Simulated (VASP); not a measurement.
# AlSi2B4 (P6/mmm) in VASP: a series of runs

AlSi2B4 is run at these levels: PBE; tasks: single point, relaxation of cell and atoms.

Everything below comes from runs of VASP 6.6.1. Logs are shortened: lines on timing, memory, paths and dates and some standing lists are left out, and cuts for length are marked.

### 1 The cell of the first run

Symmetry: P6/mmm, No. 191, hexagonal system. The conventional cell has a = 3.475 Å, b = 3.475 Å, c = 7.257 Å, α = 90.00°, β = 90.00°, γ = 120.00°. Al (site symmetry 6/mmm) has 2 Si at 2.09 Å within 2.8 Å. Si (site symmetry 6mm) has 1 B at 1.54 Å and 1 Al at 2.09 Å within 2.1 Å. Within 2.1 Å of B (site symmetry 6/mmm) lie 2 Si at 1.54 Å and 6 B at 1.74 Å. Within 2.4 Å of B (site symmetry mmm) lie 6 B at 1.74 Å and 4 Si at 2.32 Å.

The cell was built from a structure type or drawn by symmetry, and may not be a known phase.

### 2 Single point, PBE

INCAR

```
SYSTEM = AlSi2B4
PREC = Accurate
ENCUT = 520
EDIFF = 1E-7
ISMEAR = 0
SIGMA = 0.1
LREAL = .FALSE.
LASPH = .TRUE.
NELM = 80
ALGO = Normal
ISIF = 2
LWAVE = .FALSE.
LCHARG = .TRUE.
GGA = PE
LELF = .TRUE.
LVHAR = .TRUE.
NBANDS = 20
```

KPOINTS

```
Automatic mesh
0
G
  6 6 4
  0 0 0
```

POSCAR

```
AlSi2B4
1.0
    3.4746151500      0.0000000000      0.0000000000
   -1.7373075800      3.0091049900      0.0000000000
    0.0000000000      0.0000000000      7.2568609500
Al Si B
1 2 4
Direct
    0.0000000000      0.0000000000      0.5000000000
    0.0000000000      0.0000000000      0.7873585300
    0.0000000000      0.0000000000      0.2126414700
    0.0000000000      0.0000000000      0.0000000000
    0.5000000000      0.0000000000      0.0000000000
    0.0000000000      0.5000000000      0.0000000000
    0.5000000000      0.5000000000      0.0000000000
```

Potentials or basis: VASP PAW PBE potentials, release 64 (Al, Si, B).

Started as:

```sh
> cat potpaw_PBE.64/Al/POTCAR potpaw_PBE.64/Si/POTCAR potpaw_PBE.64/B/POTCAR > POTCAR
> mpirun -np 1 vasp_std > vasp.out
```

OUTCAR:

```text
SYSTEM = AlSi2B4
   PREC = Accurate
   ENCUT = 520
   EDIFF = 1E-7
   ISMEAR = 0
   LREAL = .FALSE.
   LASPH = .TRUE.
   NELM = 80
   ISIF = 2
   GGA = PE

 ion  position               nearest neighbor table
   1  0.000  0.000  0.500-   2 2.09   3 2.09
   2  0.000  0.000  0.787-   4 1.54   1 2.09   7 2.32   7 2.32   5 2.32   5 2.32   6 2.32   6 2.32
                             3 3.09
   3  0.000  0.000  0.213-   4 1.54   1 2.09   7 2.32   7 2.32   5 2.32   5 2.32   6 2.32   6 2.32
                             2 3.09
   4  0.000  0.000  0.000-   2 1.54   3 1.54   7 1.74   7 1.74   5 1.74   5 1.74   6 1.74   6 1.74

   5  0.500  0.000  0.000-   6 1.74   6 1.74   4 1.74   4 1.74   7 1.74   7 1.74   2 2.32   3 2.32
                             2 2.32   3 2.32
   6  0.000  0.500  0.000-   5 1.74   5 1.74   7 1.74   7 1.74   4 1.74   4 1.74   3 2.32   3 2.32
                             2 2.32   2 2.32
   7  0.500  0.500  0.000-   4 1.74   4 1.74   6 1.74   6 1.74   5 1.74   5 1.74   2 2.32   2 2.32
                             3 2.32   3 2.32

  LATTYP: Found a hexagonal cell.
 ALAT       =     3.4746151500
 C/A-ratio  =     2.0885366110

  Lattice vectors:

 A1 = (   3.4746151500,   0.0000000000,   0.0000000000)
 A2 = (  -1.7373075800,   3.0091049900,   0.0000000000)
 A3 = (   0.0000000000,   0.0000000000,   7.2568609500)

Analysis of symmetry for initial positions (statically):
=====================================================================
 Subroutine PRICEL returns:
 Original cell was already a primitive cell.

 Routine SETGRP: Setting up the symmetry group for a
 hexagonal supercell.

 Subroutine GETGRP returns: Found 24 space group operations
 (whereof 24 operations were pure point group operations)
 out of a pool of 24 trial point group operations.

The static configuration has the point symmetry D_6h.

Analysis of symmetry for dynamics (positions and initial velocities):
=====================================================================
 Subroutine PRICEL returns:
 Original cell was already a primitive cell.

 Routine SETGRP: Setting up the symmetry group for a
 hexagonal supercell.

 Subroutine GETGRP returns: Found 24 space group operations
 (whereof 24 operations were pure point group operations)
 out of a pool of 24 trial point group operations.

The dynamic configuration has the point symmetry D_6h.

 Subroutine INISYM returns: Found 24 space group operations
 (whereof 24 operations are pure point group operations),
 and found     1 'primitive' translations

----------------------------------------------------------------------------------------

                                     Primitive cell

  volume of cell :      75.8740

  direct lattice vectors                    reciprocal lattice vectors
     3.474615150  0.000000000  0.000000000     0.287801658  0.166162365  0.000000000
    -1.737307580  3.009104990  0.000000000     0.000000000  0.332324729  0.000000000
     0.000000000  0.000000000  7.256860950     0.000000000  0.000000000  0.137800629

  length of vectors
     3.474615150  3.474615154  7.256860950     0.332324729  0.332324729  0.137800629

  position of ions in fractional coordinates (direct lattice)
     0.000000000  0.000000000  0.500000000
     0.000000000  0.000000000  0.787358530
     0.000000000  0.000000000  0.212641470
     0.000000000  0.000000000  0.000000000
     0.500000000  0.000000000  0.000000000
     0.000000000  0.500000000  0.000000000
     0.500000000  0.500000000  0.000000000

  ion indices of the primitive-cell ions
   primitive index   ion index
                 1           1
                 2           2
                 3           3
                 4           4
                 5           5
                 6           6
                 7           7

----------------------------------------------------------------------------------------

 KPOINTS: Automatic mesh

Automatic generation of k-mesh.
 Grid dimensions read from file:
 generate k-points for:    6    6    4

 Generating k-lattice:

  Cartesian coordinates                     Fractional coordinates (reciprocal lattice)
     0.047966943  0.027693727  0.000000000     0.166666667  0.000000000  0.000000000
     0.000000000  0.055387455  0.000000000     0.000000000  0.166666667  0.000000000
     0.000000000  0.000000000  0.034450157     0.000000000  0.000000000  0.250000000

  Length of vectors
     0.055387455  0.055387455  0.034450157

  Shift w.r.t. Gamma in fractional coordinates (k-lattice)
     0.000000000  0.000000000  0.000000000

 Subroutine IBZKPT returns following result:
 ===========================================

 Found     21 irreducible k-points:

 Following reciprocal coordinates:
            Coordinates               Weight
  0.000000  0.000000  0.000000      1.000000
  0.166667  0.000000  0.000000      6.000000
  0.333333  0.000000  0.000000      6.000000
  0.500000  0.000000  0.000000      3.000000
  0.166667  0.166667  0.000000      6.000000
  0.333333  0.166667  0.000000     12.000000
[... 13 lines left out ...]
  0.333333  0.166667  0.500000     12.000000
  0.333333  0.333333  0.500000      2.000000
   k-points           NKPTS =     21   k-points in BZ     NKDIM =     21   number of bands    NBANDS=     20
   number of dos      NEDOS =    301   number of ions     NIONS =      7
   total plane-waves  NPLWV =  42336
   dimension x,y,z NGX =    28 NGY =   28 NGZ =   54
   dimension x,y,z NGXF=    56 NGYF=   56 NGZF=  108
   ions per type =               1   2   4
   NGX,Y,Z   is equivalent  to a cutoff of  13.40, 13.40, 12.37 a.u.
   NGXF,Y,Z  is equivalent  to a cutoff of  26.79, 26.79, 24.74 a.u.
 SYSTEM =  AlSi2B4
   PREC   = accura    normal or accurate (medium, high low for compatibility)
   ISTART =      0    job   : 0-new  1-cont  2-samecut
   ICHARG =      2    charge: 1-file 2-atom 10-const
   ISPIN  =      1    spin polarized calculation?
   LNONCOLLINEAR =      F non collinear calculations
   LSORBIT =      F    spin-orbit coupling
   LASPH  =      T    aspherical Exc in radial PAW
   ENCUT  =  520.0 eV  38.22 Ry    6.18 a.u.   6.46  6.46 13.49*2*pi/ulx,y,z
   NELM   =     80;   NELMIN=  2; NELMDL= -5     # of ELM steps
   EDIFF  = 0.1E-06   stopping-criterion for ELM
   LREAL  =      F    real-space projection
   EDIFFG = 0.1E-05   stopping-criterion for IOM
   NSW    =      0    number of steps for IOM
   IBRION =     -1    ionic relax: 0-MD 1-quasi-New 2-CG
   NFREE  =      0    steps in history (QN), initial steepest desc. (CG)
   ISIF   =      2    stress and relaxation
   ISYM   =      2    0-nonsym 1-usesym 2-fastsym
   POTIM  = 0.5000    time-step for ionic-motion
   TEBEG  =    0.0;   TEEND  =   0.0 temperature during run
   PSTRESS=    0.0 pullay stress
   NELECT =      23.0000    total number of electrons
   NUPDOWN=      -1.0000    fix difference up-down
   EMIN   =  10.00;   EMAX   =-10.00  energy-range for DOS
   EFERMI =   0.00;   METHOD = LEGACY
   ISMEAR =     0;   SIGMA  =   0.10  broadening in eV -4-tet -1-fermi 0-gaus
   EFERMI_NEDOS =   21; number of points for ismear=-14 and -15
   IALGO  =     38    algorithm
   IMIX   =      4    mixing-type and parameters
     AMIX     =   0.40;   BMIX     =  1.00
     AMIX_MAG =   1.60;   BMIX_MAG =  1.00
  volume/ion in A,a.u.               =      10.84        73.15
  Fermi-wavevector in a.u.,A,eV,Ry     =   1.099731  2.078190 16.455000  1.209408
  Thomas-Fermi vector in A             =   2.236130
   LORBIT       =      0    0 simple, 1 ext, 2 COOP (PROOUT), +10 PAW based schemes
   GGA     = PE    functional components
   LHFCALC =     F    Hartree Fock is set to
   AEXX    =    0.0000 exact exchange contribution
   IVDW    =     0    specifies the selected vdW correction
   LEPSILON=     F    determine dielectric tensor
   LRPA    =     F    only Hartree local field effects (RPA)
 non-spin polarized calculation
 Gauss-broadening in eV      SIGMA  =   0.10
  energy-cutoff  :      520.00
  volume of cell :       75.87
 maximum number of plane-waves:      2073
 NGX is ok and might be reduce to    28
   NGX = 13   NGY = 13   NGZ = 27

 number of electron      23.0000000 magnetization

 Free energy of the ion-electron system (eV)
  ---------------------------------------------------
  ext. energy  EPLUGINS =         0.00000000
  ---------------------------------------------------
  free energy    TOTEN  =       -25.34699132 eV

  energy without entropy =      -25.32407789  energy(sigma->0) =      -25.33553460

 E-fermi :   8.2042     XC(G=0): -10.6978

 val. band max:        8.1888939423   @ k =   0.3333   0.1667   0.2500
 cond. band min:       8.2420678890   @ k =   0.1667   0.0000   0.2500
 fundamental gap:      0.0531739466
 Fermi energy:         8.2041975589

 k-point     1 :       0.0000    0.0000    0.0000
  band No.  band energies     occupation
      1     -10.8042      2.00000
      2      -4.9205      2.00000
      3      -2.1521      2.00000
      4      -2.1521      2.00000
      5      -1.3294      2.00000
      6      -0.4412      2.00000
[... 12 lines left out ...]
     19      12.9329      0.00000
     20      15.3680      0.00000

 k-point     2 :       0.1667    0.0000    0.0000
  band No.  band energies     occupation
      1     -10.4860      2.00000
      2      -4.5375      2.00000
      3      -3.3012      2.00000
      4      -2.2165      2.00000
      5      -0.9715      2.00000
      6      -0.8281      2.00000
[... 12 lines left out ...]
     19      14.0925      0.00000
     20      14.6758      0.00000
[... 396 lines left out ...]
      3      -4.3087      2.00000
      4      -2.7828      2.00000
      5       0.8163      2.00000
      6       1.4772      2.00000
[... 12 lines left out ...]
     19      14.2257      0.00000
     20      14.7218      0.00000

 k-point    21 :       0.3333    0.3333    0.5000
  band No.  band energies     occupation
      1      -8.0569      2.00000
      2      -6.0838      2.00000
      3      -6.0838      2.00000
      4      -2.2328      2.00000
      5       1.9855      2.00000
      6       1.9855      2.00000
[... 12 lines left out ...]
     19      15.0798      0.00000
     20      15.0798      0.00000

------------------------ aborting loop because EDIFF is reached ----------------------------------------

  FORCE on cell =-STRESS in cart. coord.  units (eV):
  Direction    XX          YY          ZZ          XY          YZ          ZX
  --------------------------------------------------------------------------------------
  -------------------------------------------------------------------------------------
  Total       12.6511247     12.6511247     64.6895019     -0.0000000     -0.0000000      0.0000000
  in kB      267.1448873    267.1448876   1366.0026387     -0.0000004     -0.0000000      0.0000000
  external PRESSURE =     633.4308045 kB  Pullay stress =       0.0000000 kB

 VOLUME and BASIS-vectors are now :
 -----------------------------------------------------------------------------
  energy-cutoff  :      520.00
  volume of cell :       75.87
      direct lattice vectors                 reciprocal lattice vectors
     3.474615150  0.000000000  0.000000000     0.287801658  0.166162365  0.000000000
    -1.737307580  3.009104990  0.000000000     0.000000000  0.332324729  0.000000000
     0.000000000  0.000000000  7.256860950     0.000000000  0.000000000  0.137800629

 POSITION                                       TOTAL-FORCE (eV/Angst)
 -----------------------------------------------------------------------------------
      0.00000      0.00000      3.62843         0.000000      0.000000     -0.000000
      0.00000      0.00000      5.71375         0.000000      0.000000    -10.942716
      0.00000      0.00000      1.54311        -0.000000     -0.000000     10.942716
      0.00000      0.00000      0.00000         0.000000      0.000000     -0.000000
      1.73731      0.00000      0.00000         0.000000      0.000000     -0.000000
     -0.86865      1.50455      0.00000         0.000000      0.000000     -0.000000
      0.86865      1.50455      0.00000         0.000000      0.000000     -0.000000
 -----------------------------------------------------------------------------------
    total drift:                               -0.000000     -0.000000     -0.000000

  FREE ENERGIE OF THE ION-ELECTRON SYSTEM (eV)
  ---------------------------------------------------
  free  energy   TOTEN  =       -25.3469913183 eV

  energy  without entropy=      -25.3240778893  energy(sigma->0) =      -25.33553460
```

Wall time 28 s (1 thread of Intel Xeon 6975P-C (Granite Rapids), shared host); peak memory 0.19 GiB.

Results:

| Item | Value |
| --- | --- |
| Free energy | -25.3470 eV |
| Pressure | 63.3 GPa |
| Largest force | 10.943 eV/Å |
| Band gap on the k mesh | zero (an odd number of electrons rules out a gap without spin polarisation) |

Forces on the atoms (eV/Å):
```
Al    0.000   0.000   0.000
Si    0.000   0.000 -10.943
Si    0.000   0.000  10.943
B     0.000   0.000   0.000
B     0.000   0.000   0.000
B     0.000   0.000   0.000
B     0.000   0.000   0.000
```

Caveat: the cell stands under pressure; forces of over 1 eV/Å act on the atoms, so gaps and moduli don't describe the material at rest.

### 3 Single point, PBE

This run uses another cell than the first one, of 16.08 Å³/atom.

INCAR

```
PREC = Accurate
ENCUT = 520
EDIFF = 1E-6
ISMEAR = 0
SIGMA = 0.1
LREAL = False
LASPH = True
NELM = 80
ALGO = Normal
ISIF = 2
LWAVE = False
LCHARG = False
GGA = PE
NBANDS = 20
```

KPOINTS

```
Automatic mesh
0
Gamma
  15 15 4
```

POSCAR

```
AlSi2B4
1.0
    3.3322638591      0.0000000000      0.0000000000
   -1.6661319295      2.8858251541      0.0000000000
    0.0000000000      0.0000000000     11.7014528508
Al Si B
1 2 4
Direct
    0.0000000000      0.0000000000      0.5000000000
    0.0000000000      0.0000000000      0.7084888681
    0.0000000000      0.0000000000      0.2915111319
    0.0000000000      0.0000000000      0.0000000000
    0.5000000000      0.0000000000      0.0000000000
    0.0000000000      0.5000000000      0.0000000000
    0.5000000000      0.5000000000      0.0000000000
```

Potentials or basis: VASP PAW PBE potentials, release 64 (Al, Si, B).

Started as:

```sh
> cat potpaw_PBE.64/Al/POTCAR potpaw_PBE.64/Si/POTCAR potpaw_PBE.64/B/POTCAR > POTCAR
> mpirun -np 1 vasp_std > vasp.out
```

It took 2.5 min on 1 thread of Intel Xeon 6975P-C (Granite Rapids), shared host; peak memory 0.34 GiB.

Results (log left out):

| Quantity | Value |
| --- | --- |
| Free energy | -34.9933 eV |
| Pressure | 0.0 GPa |
| Largest force | 0.006 eV/Å |
| Band gap on the k mesh | zero (an odd number of electrons rules out a gap without spin polarisation) |

Forces on the atoms (eV/Å):
```
Al   0.000  0.000  0.000
Si   0.000  0.000 -0.006
Si   0.000  0.000  0.006
B    0.000  0.000  0.000
B    0.000  0.000  0.000
B    0.000  0.000  0.000
B    0.000  0.000  0.000
```

Levels at points of the mesh, in eV from the Fermi level:
```tsv
k point	band 10	band 11	band 12	band 13	band 14	band 15
(0.00, 0.00, 0.00)	0.53	1.78	1.81	1.81	4.73	4.73
(0.00, 0.00, 0.50)	1.26	1.76	1.81	1.81	4.21	4.72
```

### 4 Relaxation of cell and atoms, PBE

This run uses another cell than the first one, of 16.08 Å³/atom.

INCAR

```
PREC = Accurate
ENCUT = 600
EDIFF = 1E-6
ISMEAR = 0
SIGMA = 0.1
LREAL = F
LASPH = T
NELM = 80
ALGO = Normal
ISIF = 3
LWAVE = F
LCHARG = F
GGA = PE
IBRION = 2
NSW = 100
EDIFFG = -0.01
```

KPOINTS

```
regular mesh
0
Gamma
  15 15 4
```

POSCAR is that of step 3.

Started as:

```sh
> cat potpaw_PBE.64/Al/POTCAR potpaw_PBE.64/Si/POTCAR potpaw_PBE.64/B/POTCAR > POTCAR
> mpirun -np 1 vasp_std > vasp.out
```

Wall time 2.9 min (1 thread of Intel Xeon 6975P-C (Granite Rapids), shared host); peak memory 0.36 GiB.

It converged, with:

```yaml
Free_energy: -34.9958 eV
Pressure_after_relaxing: 0.0 GPa
Largest_force_after_relaxing: 0.007 eV/Å
```

Forces on the atoms (eV/Å):
```
Al   0.000  0.000  0.000
Si   0.000  0.000 -0.007
Si   0.000  0.000  0.007
B    0.000  0.000  0.000
B    0.000  0.000  0.000
B    0.000  0.000  0.000
B    0.000  0.000  0.000
```

Final structure:
```
Al Si B
1.0
     3.33226    0.00000    0.00000
    -1.66613    2.88583    0.00000
     0.00000    0.00000   11.70145
Al Si B
1 2 4
Direct
  0.00000 0.00000 0.50000
  0.00000 0.00000 0.70849
  0.00000 0.00000 0.29151
  0.00000 0.00000 0.00000
  0.50000 0.00000 0.00000
  0.00000 0.50000 0.00000
  0.50000 0.50000 0.00000
```

Levels at points of the mesh, in eV from the Fermi level:
| k point | band 8 | band 9 | band 10 | band 11 | band 12 | band 13 | band 14 | band 15 |
| --- | --- | --- | --- | --- | --- | --- | --- | --- |
| (0.00, 0.00, 0.00) | -5.54 | -2.20 | 0.52 | 1.78 | 1.81 | 1.81 | 4.72 | 4.75 |
| (0.00, 0.00, 0.50) | -5.26 | -2.65 | 1.25 | 1.76 | 1.81 | 1.81 | 4.20 | 4.71 |

Caveat: the relaxation stopped at its first step, so nothing moved; the highest band isn't always empty, so the run may have too few bands.

### 5 Summary

| task | cell | k mesh | cutoff (eV) | gap on the mesh (eV) | pressure (GPa) | largest force (eV/Å) |
| --- | --- | --- | --- | --- | --- | --- |
| single point | a = 3.475, b = 3.475, c = 7.257 Å, angles 90.0, 90.0, 120.0°, 7 atoms, atomic positions A | 6 × 6 × 4 | 520 | none | 63.3 | 10.94 |
| single point | a = 3.332, b = 3.332, c = 11.701 Å, angles 90.0, 90.0, 120.0°, 7 atoms, atomic positions B | 15 × 15 × 4 | 520 | none | 0.0 | 0.01 |
| relaxation of cell and atoms | relaxed from a = 3.332, b = 3.332, c = 11.701 Å, angles 90.0, 90.0, 120.0°, 7 atoms, atomic positions B | 15 × 15 × 4 | 600 | - | 0.0 | 0.01 |

Alike in all rows: level PBE; potentials or basis VASP PAW PBE potentials, release 64 (Al, Si, B); no spin polarisation; smearing gaussian 0.1 eV.

Caveats: the cell stands under pressure (at least some runs); forces of over 1 eV/Å act on the atoms, so gaps and moduli don't describe the material at rest (at least some runs); the relaxation stopped at its first step, so nothing moved (at least some runs); the highest band isn't always empty, so the run may have too few bands (at least some runs).

Absolute energies hang on the potentials; compare differences alone.

The «fundamental gap» in VASP's log is the distance between the sampled levels on either side of the Fermi energy, which even a metal has on a finite mesh.

A second look at the settings:

The output of one of the VASP runs behind these results (AlSi2B4, PBE, 15×15×4 mesh) holds a warning:

```
Your highest band is occupied at some k-points! Unless you are
performing a calculation for an insulator or semiconductor, without
unoccupied bands, you have included TOO FEW BANDS!! Please increase
the parameter NBANDS in file INCAR to ensure that the highest band
is unoccupied at all k-points. It is always recommended to include
a few unoccupied bands to accelerate the convergence of
molecular-dynamics runs (even for insulators or semiconductors),
since the presence of unoccupied bands improves wavefunction
prediction and helps to suppress 'band-crossings'.
```

With 15 bands the highest one wasn't always empty. A run without an empty band can't tell whether further states should be occupied, and if they should, its results are off.

So the calculation was run again with this line in the INCAR, all else as before:

```
NBANDS = 21
```

The warning no longer appears.

|  | first run | second run |
| --- | --- | --- |
| energy per atom, σ → 0 (eV) | -4.9986 | -4.9987 |
| relaxed volume per atom (Å³) | 16.08 | 16.08 |
| relaxed length of the first cell vector (Å) | 3.332 | 3.332 |
| relaxed length of the third cell vector (Å) | 11.701 | 11.701 |

Here the values hardly move, which could only be known by checking.

Both runs used VASP 6.6.1, the later one in a build with local bug fixes. The second took 240 s on one core of an Intel Xeon Platinum 8375C, on a shared host.
